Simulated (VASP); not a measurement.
## Ba16O (a cell with a defect): single point with PBEsol

The system is Ba16O (a cell with a defect).

```
Ba O
1.0
    10.04000    0.00000    0.00000
     0.00000   10.04000    0.00000
     0.00000    0.00000   10.04000
Ba O
16 1
Direct
  0.05180 0.99899 0.02214
  0.46526 0.02606 0.97899
  0.00193 0.50609 0.99224
  0.96319 0.03238 0.50773
  0.26248 0.27865 0.25319
  0.53285 0.51243 0.99679
  0.51740 0.00203 0.51390
  0.73645 0.25793 0.24673
  0.97852 0.46256 0.47602
  0.29198 0.71337 0.28206
  0.22757 0.25161 0.73442
  0.50674 0.47708 0.50668
  0.76136 0.74553 0.28491
  0.72861 0.25450 0.74977
  0.23561 0.78450 0.73875
  0.73732 0.70024 0.71675
  0.24613 0.96702 0.90252
```

```json
{"Program": "VASP 6.6.1", "Task": "single point", "Functional": "PBEsol", "Potentials or basis": "VASP PAW PBE potentials, release 64 (Ba_sv, O_h)", "Cutoff": "1000 eV", "k mesh": "1 × 1 × 1", "Occupations": "fermi-dirac, width 0.1 eV", "Spin": "no spin polarisation", "Dipole correction": "no", "Further INCAR settings": "LREAL = Auto; ALGO = Normal; EDIFF = 1e-06; NBANDS = 97"}
```

```yaml
Pressure: -1.8 GPa
Largest_force: 0.968 eV/Å
```

Forces on the atoms (eV/Å):
```
Ba  -0.949  0.034  0.120
Ba   0.362 -0.296  0.160
Ba  -0.120 -0.144  0.269
Ba   0.398 -0.480 -0.330
Ba  -0.005 -0.269  0.180
Ba  -0.593 -0.216  0.020
Ba  -0.197  0.152 -0.370
Ba   0.029 -0.090 -0.052
Ba   0.247  0.448  0.377
Ba  -0.561  0.398 -0.110
Ba   0.268 -0.101  0.265
Ba   0.031 -0.061 -0.023
Ba  -0.128 -0.099 -0.543
Ba   0.354  0.066  0.043
Ba   0.150 -0.315  0.029
Ba   0.361  0.805  0.398
O    0.354  0.169 -0.434
```

Stress tensor (GPa, compression positive):
```
-1.82 -0.04 -0.04
-0.04 -1.89  0.08
-0.04  0.08 -1.60
```

Levels at points of the mesh, in eV from the Fermi level:
```tsv
k point	band 80	band 81	band 82	band 83	band 84	band 85	band 86	band 87
(0.00, 0.00, 0.00)	-0.65	-0.53	-0.41	-0.37	0.42	0.43	0.52	0.53
```

It took 7.6 min on 1 thread of Intel(R) Xeon(R) 6975P-C (Granite Rapids), with other jobs on the host, peak memory 1.8 GiB.

Caveat: the k points lie up to 0.63 Å⁻¹ apart; the PAW data sets were made with another functional, which shifts forces and pressure a little; spin-orbit coupling is left out, which moves the levels of the heavy elements.

Refining the calculation:

There is a fault in the input of the VASP run above. LREAL = Auto evaluates the projectors on a real-space grid. That approximation is meant to save time in large cells, and LREAL = .FALSE. avoids its error.

The run was repeated with this line in the INCAR, all else as before:

```
LREAL = .FALSE.
```

|  | first run | second run |
| --- | --- | --- |
| energy per atom, σ → 0 (eV) | -2.7705 | -2.7549 |
| pressure (GPa) | -1.77 | -1.06 |
| largest force on an atom (eV/Å) | 0.968 | 0.965 |

With the change the energy per atom rises by 0.0156 eV and the pressure rises by 0.71 GPa. As far as this setting goes, the second run's values are the better ones. The other settings and the input cell are as before, and weren't tested.

Both runs used VASP 6.6.1, the later one in a build with local bug fixes that don't change this comparison. The second took 7.0 min on one core of an Intel Xeon 6975P-C, on a shared host.

The calculation was launched with:

```sh
cat potpaw_PBE.64/Ba_sv/POTCAR potpaw_PBE.64/O_h/POTCAR > POTCAR
mpirun -np 1 vasp_gam > vasp.out
```
